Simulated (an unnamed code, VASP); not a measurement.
# TePtSe in two plane-wave programs

Aim: how closely do two programs agree when they are given the same cell, functional and k mesh? The cell is taken from a series of runs on this material, whose earlier steps may have relaxed, scaled, displaced or heated it; both programs get it as it stands.

Calculated with the unnamed code; plane waves, with VASP 6.6.1 beside it; zone-centre phonons at PBEsol.

**1. The structure**

The cell holds 3 atoms: 1 Pt, 1 Se and 1 Te. Its edges and angles: a = 3.841 Å, b = 3.898 Å, c = 30.000 Å, α = 90.0°, β = 90.0°, γ = 119.5°. Vacuum lies along c.

**2. The unnamed code: zone-centre phonons, PBEsol**

The unnamed code runs on its PAW soft_1 files.

Second derivatives magnify differences that forces hide, and they need a tight electronic threshold.

input.yaml reads:

```yaml
crystal:
  lattice:
    - [3.8405849639, 0.0, 0.0]
    - [-1.9202924819, 3.392565027, 0.0]
    - [0.0, 0.0, 30.0]
  atoms:
    - { symbol: Pt, position: [-0.0002932889, -0.000586578, 0.3335381372] }
    - { symbol: Se, position: [0.3315132363, 0.6630264726, 0.3753644181] }
    - { symbol: Te, position: [0.6687800527, 0.3375601053, 0.2877641113] }
  periodic: [true, true, false]
kpoints:
  mp_grid: { grid: [9, 9, 1] }
hamiltonian:
  xc: pbesol
  pseudopotentials: { kind: paw, paw: { folder: soft_1 }, xc_functional: pbe }
scf:
  occupations: { method: fixed }
output:
  eigenvalues: true
phonons:
  method: dfpt
```

Command:

```
$ dft run input.yaml --threads 4 --pin off --max-ram 16384MiB --backend cpu --events-out ev --progress --plain --runs-dir out
```

Numbers of over 12 decimals in the logs are rounded to 6 here.

The log of the run:

```text
zone centre: on kpoints.mp_grid the ground state, and the responses unless they are solved on pairs of k-points, stand on 25 of the mesh's 81 k-points, reduced under 2 symmetry operations, with k and −k counted as one. Each operation leaves every solved displacement unchanged or reverses it
Engine: dft, aarch64-unknown-linux-gnu
Pseudopotentials: kind: paw
Pseudopotential: Pt, paw, valence charge 18, recommended cutoff 420 eV (normal), soft_1/Pt.paw
Pseudopotential: Se, paw, valence charge 16, recommended cutoff 420 eV (normal), soft_1/Se.paw
Pseudopotential: Te, paw, valence charge 16, recommended cutoff 420 eV (normal), soft_1/Te.paw
Functional definition: PBEsol
  exchange = pbesol_x
  correlation = pbesol_c
Crystal: 3 atoms, lattice volume = 390.883 Å³
Basis set: ecut = 420 eV, 7693 PW (Γ), exchange–correlation on 54×54×432 points (8 copies of the dense FFT grid, shifted against one another)
Bands: 30, of which v1, the nominal top of the filled ones, is band 25 counted from 1 (24 counted from 0)
Symmetry: 2 space group operations
k-points: 25 of 81 (time reversal used)
Non-local potential: Pt, projectors of the file, l = 0: 3, l = 1: 2, l = 2: 2, l = 3: 1
Non-local potential: Se, projectors of the file, l = 0: 2, l = 1: 2, l = 2: 3, l = 3: 1
Non-local potential: Te, projectors of the file, l = 0: 2, l = 1: 2, l = 2: 2, l = 3: 1
PAW form: soft (Blöchl's): semilocal exchange-correlation on the pseudo side does not see the compensation charge
PAW frozen core: Pt, regenerated for the run's functional, and the local potential with it (the file was generated under x = pbe(κ = 0.804, μ = 0.219515), c = pbe(β = 0.066725))
PAW frozen core: Se, regenerated for the run's functional, and the local potential with it (the file was generated under x = pbe(κ = 0.804, μ = 0.219515), c = pbe(β = 0.066725))
PAW frozen core: Te, regenerated for the run's functional, and the local potential with it (the file was generated under x = pbe(κ = 0.804, μ = 0.219515), c = pbe(β = 0.066725))
PAW one-centre angular grid: Pt, 590 points (default); XC on 64 Gauss nodes
PAW one-centre angular grid: Se, 590 points (default); XC on 64 Gauss nodes
PAW one-centre angular grid: Te, 590 points (default); XC on 64 Gauss nodes
Initial density: superposition of atomic densities (neutral atoms: chi_scale 0, normalization atom)
Initial wavefunctions: pseudopotential atomic-orbital guess
Functional: x = pbesol(κ = 0.804, μ = 0.123457), c = pbesol(β = 0.046)
SCF iter   1: F=—  HF=-24712.886414 eV  |F-HF|=—  |Δ(HF+E_count)|=         —  Δρ=2.90e-2  dr2=3.84e0  ethr=3.10e-3  ⟨swp⟩=7.2  Hψ=3383  notcnv=0  defer=73
preconditioner: auto → Resta (q_TF=auto, 1.937 Å⁻¹)  ε∞=2.0  [insulator: Δε(μ)=1.511 eV  Ē_g=8.922 eV  n_scr=48 (ndim 8)  ℏωp=8.8 eV  f_vac=0.781  ε∞_Penn≈2.0  vacuum switching on, ρ_ref=5.8e-3 e/Å³]
SCF iter   2: F=—  HF=-24712.793826 eV  |F-HF|=—  |Δ(HF+E_count)|=   9.26e-2  Δρ=1.92e-2  dr2=5.29e0  ethr=3.10e-3  ⟨swp⟩=4.1  Hψ=1989  notcnv=0  defer=74
SCF iter   3: F=—  HF=-24712.234958 eV  |F-HF|=—  |Δ(HF+E_count)|=   5.59e-1  Δρ=8.35e-3  dr2=9.75e-1  ethr=3.10e-3  ⟨swp⟩=4.0  Hψ=1499  notcnv=0  defer=75
SCF iter   4: F=—  HF=-24712.149401 eV  |F-HF|=—  |Δ(HF+E_count)|=   8.56e-2  Δρ=6.19e-3  dr2=8.60e-2  ethr=1.95e-3  ⟨swp⟩=3.7  Hψ=1182  notcnv=0  defer=75
SCF iter   5: F=—  HF=-24712.133665 eV  |F-HF|=—  |Δ(HF+E_count)|=   1.57e-2  Δρ=1.69e-3  dr2=2.07e-2  ethr=1.72e-4  ⟨swp⟩=3.0  Hψ=1168  notcnv=0  defer=75
SCF iter   6: F=—  HF=-24712.132275 eV  |F-HF|=—  |Δ(HF+E_count)|=   1.39e-3  Δρ=2.94e-4  dr2=4.97e-4  ethr=4.14e-5  ⟨swp⟩=3.7  Hψ=1142  notcnv=0  defer=75
SCF iter   7: F=—  HF=-24712.132347 eV  |F-HF|=—  |Δ(HF+E_count)|=   7.19e-5  Δρ=1.02e-4  dr2=5.16e-5  ethr=9.93e-7  ⟨swp⟩=3.9  Hψ=1793  notcnv=0  defer=75
SCF iter   8: F=—  HF=-24712.132361 eV  |F-HF|=—  |Δ(HF+E_count)|=   1.35e-5  Δρ=2.62e-5  dr2=8.97e-6  ethr=1.03e-7  ⟨swp⟩=2.5  Hψ=1293  notcnv=0  defer=75
SCF iter   9: F=—  HF=-24712.132373 eV  |F-HF|=—  |Δ(HF+E_count)|=   1.23e-5  Δρ=1.03e-5  dr2=5.22e-7  ethr=1.79e-8  ⟨swp⟩=2.4  Hψ=1268  notcnv=0  defer=75
SCF iter  10: F=—  HF=-24712.132467 eV  |F-HF|=—  |Δ(HF+E_count)|=   9.37e-5  Δρ=5.26e-6  dr2=1.59e-7  ethr=1.04e-9  ⟨swp⟩=3.0  Hψ=1446  notcnv=0  defer=75
SCF iter  11: F=—  HF=-24712.132467 eV  |F-HF|=—  |Δ(HF+E_count)|=   3.41e-9  Δρ=1.38e-6  dr2=1.74e-8  ethr=3.19e-10  ⟨swp⟩=2.4  Hψ=1113  notcnv=0  defer=75
SCF iter  12: F=—  HF=-24712.132467 eV  |F-HF|=—  |Δ(HF+E_count)|=  6.98e-10  Δρ=8.52e-7  dr2=6.70e-9  ethr=3.48e-11  ⟨swp⟩=3.2  Hψ=1308  notcnv=0  defer=75
SCF iter  13: F=—  HF=-24712.132467 eV  |F-HF|=—  |Δ(HF+E_count)|=  2.18e-10  Δρ=2.41e-7  dr2=4.45e-10  ethr=1.34e-11  ⟨swp⟩=2.3  Hψ=971  notcnv=0  defer=75
SCF iter  14: F=-24712.132467 eV  HF=-24712.132467 eV  |F-HF|=1.67e-10  |Δ(HF+E_count)|=  8.00e-11  Δρ=7.01e-8  dr2=4.31e-11  ethr=1.00e-12  ⟨swp⟩=30.1  Hψ=7875  notcnv=0
SCF 1 converged in 14 iterations: F = -24712.132467 eV  dr2 = 4.31e-11
  greatest PAW one-centre occupation: 1.000 electrons in one spin orbital (limit 2), on the Pt atom at site 0 (counted from 0), in its partial waves of l = 0
DFPT response loops at Γ: preconditioner auto → none (the input reference at scf.mixing.eps_inf says where Resta's filter doesn't serve); β = 0.50; Broyden in place of MSR1
SCF converged after 14 iterations
Free energy (F): -24712.132467 eV
Harris-Foulkes:  -24712.132467 eV  (|F-HF|=1.67e-10)
Internal energy: -24712.132467 eV  (E = F + TS)
E sigma→0 (E₀):  -24712.132467 eV
Fermi energy:    -5.255027 eV
--- Per-component energies (eV) ---
  E_band       = -1725.326126
  E_kinetic    = 879.543185
  E_local      = -113225.762642  (includes V_loc(G=0)·N_el)
  E_nonlocal   = -77.245167
  E_hartree    = 56033.856600
  E_xc         = -436.677579
  E_vxc        = -462.538941  (∫ρ·V_xc dr)
  E_paw        = -16026.457344  (= ΣΔE_a)
  E_vpaw       = -907.035655  (= ΣTr[D̂ρ^β])
  E_aug_tail   = 0.000834  (compensation charges beyond the density's cutoff)
  E_ewald      = 48138.939351
  E_core_change = 1.670294  (= ΣΔE_core)
  E_smearing   = -0.000000  (= −TS)
  E_closure    = 0.000000  (closes the sum)
  Σ components = -24712.132467   (vs F -24712.132467, Δ=0.00e0)
--- Band table (eV; the first three rows and the last of 25) ---
  k-point 0: bands = [... 21 lower, -6.8958, -5.8116, -5.3977, -5.2550, -2.5330, -2.5122, -1.3857 (-1.3858°), -0.3984, ... 1 higher]
  k-point 1: bands = [... 21 lower, -7.2031, -5.7825, -5.4800, -5.3277, -3.3890, -2.7027, -0.9815 (-0.9820°), -0.0803, ... 1 higher]
  k-point 2: bands = [... 21 lower, -7.7313, -6.1245, -5.6906, -5.4309, -4.2661, -2.9041, -0.4058 (-0.4061°), -0.2939, ... 1 higher]
  k-point 24: bands = [... 21 lower, -7.8800, -7.1543, -6.9086, -5.7266, -4.1611, -3.3378, -0.1644 (-0.1644°), 0.7127, ... 1 higher]
  ° read free of the cell's end (the report's vacuum.weakly_bound_levels)
--- Phonons (Γ-DFPT): 9 representative perturbations + reference, on 25 of 81 k-points (Σ response iterations 41) ---
  k mesh reduced under 2 symmetry operations, with k and −k counted as one. Each operation leaves every solved displacement unchanged or reverses it
  ASR residual: 2.640e-4 → 0.000e0 eV/Å²; symmetrization residual: 3.446e-5 eV/Å²
  ASR residual per site (eV/Å²): 2.64e-4 7.47e-5 7.37e-5
  Γ frequencies (cm⁻¹): 0.00 0.00 0.00 149.37 151.70 172.05 191.30 195.12 207.19
  non-analytic LO–TO correction: not included (Born effective charges unavailable; polar crystals: no LO–TO splitting at Γ)
```

Elapsed: 2 min, on 4 threads of Arm Neoverse V1, shared host; peak memory 1.5 GiB.

[end of part 1 of 2]

[Lines on the potential files, build, host, timing and source positions are cut from VASP's logs without a mark.]

[Logs are printed without paths, hosts, clocks, repeated set-up lines and the standing remarks that a program may print on its own settings, such as how far it seeks lower states.]

[Hosts, paths, dates, database ids (printed as entryN), source tags and the programs' standing remarks are cut or masked in the printed files.]
